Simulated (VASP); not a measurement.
Runs of VASP 6.6.1 on Ge3N. The structure is that of space group Fm-3m (No. 225), or close to it. The cells are those of the table. The cell was built from a structure type or drawn by symmetry, and may not be a known phase.

```csv
task,cell,k mesh,cutoff (eV),gap on the mesh (eV),pressure (GPa),relaxed volume (Å³/atom)
relaxation of cell and atoms,"relaxed from a = 4.428 Å, angles 60.0°, 4 atoms",6 × 6 × 6,600,-,-0.1,(a)
relaxation of cell and atoms,"relaxed from a = 4.780 Å, angles 60.0°, 4 atoms",4 × 4 × 4,600,-,-0.1,15.33
relaxation of cell and atoms,"relaxed from a = 4.441 Å, angles 60.0°, 4 atoms",12 × 12 × 12,600,-,0.0,15.54
single point,"a = 4.441 Å, angles 60.0°, 4 atoms",6 × 6 × 6,520,none,(b),-
single point,"a = 4.428 Å, angles 60.0°, 4 atoms",4 × 4 × 4,520,none,-0.1,-
single point,"a = 4.445 Å, angles 60.0°, 4 atoms",12 × 12 × 12,520,none,0.1,-
single point,"a = 4.780 Å, angles 60.0°, 4 atoms",4 × 4 × 4,520,none,-12.1,-
```

Alike in all rows: level PBE; potentials or basis VASP PAW PBE potentials, release 64 (Ge_d, N); no spin polarisation; smearing gaussian 0.1 eV.

**Question.** Estimate the missing entries.

**Answer.** (a) 15.48; (b) -0.2.

Caveats: some runs use coarse meshes; the highest band isn't always empty, so the run may have too few bands (at least some runs); the volume moved by over 15 % at a fixed basis, so the end points are rough (at least some runs).

A k mesh can miss the band edges, and the runs leave out spin-orbit coupling on Ge.

A gap of «none» marks levels without a gap at the run's occupations.

Wall-clock times with 4 atoms in the input: PBE single point (4 runs), 30 s to 3.6 min each; PBE cell relaxation (3 runs), 1.7 to 6.1 min each. They ran on one MPI rank of Intel Xeon 8259CL. Launch command: `mpirun -np 1 vasp_std > vasp.out`. This isn't a like-for-like benchmark. The hosts were shared, so the times are rough.

Follow-up:

There is a warning in the output of one of the VASP runs behind these results (Ge3N, PBE, 4×4×4 mesh):

```
Your highest band is occupied at some k-points! Unless you are
performing a calculation for an insulator or semiconductor, without
unoccupied bands, you have included TOO FEW BANDS!! Please increase
the parameter NBANDS in file INCAR to ensure that the highest band
is unoccupied at all k-points. It is always recommended to include
a few unoccupied bands to accelerate the convergence of
molecular-dynamics runs (even for insulators or semiconductors),
since the presence of unoccupied bands improves wavefunction
prediction and helps to suppress 'band-crossings'.
```

With 28 bands the highest one wasn't always empty. A run without an empty band can't tell whether further states should be occupied, and if they should, its results are off.

So the calculation was run again with this line in the INCAR, all else as before:

```
NBANDS = 40
```

The warning no longer appears.

|  | first run | second run |
| --- | --- | --- |
| relaxed volume per atom (Å³) | 15.33 | 15.33 |

Here the values hardly move, which could only be known by checking.

Both runs used VASP 6.6.1, the later one in a build with local bug fixes. The second took 132 s on one core of an Intel Xeon Platinum 8375C, on a shared host.
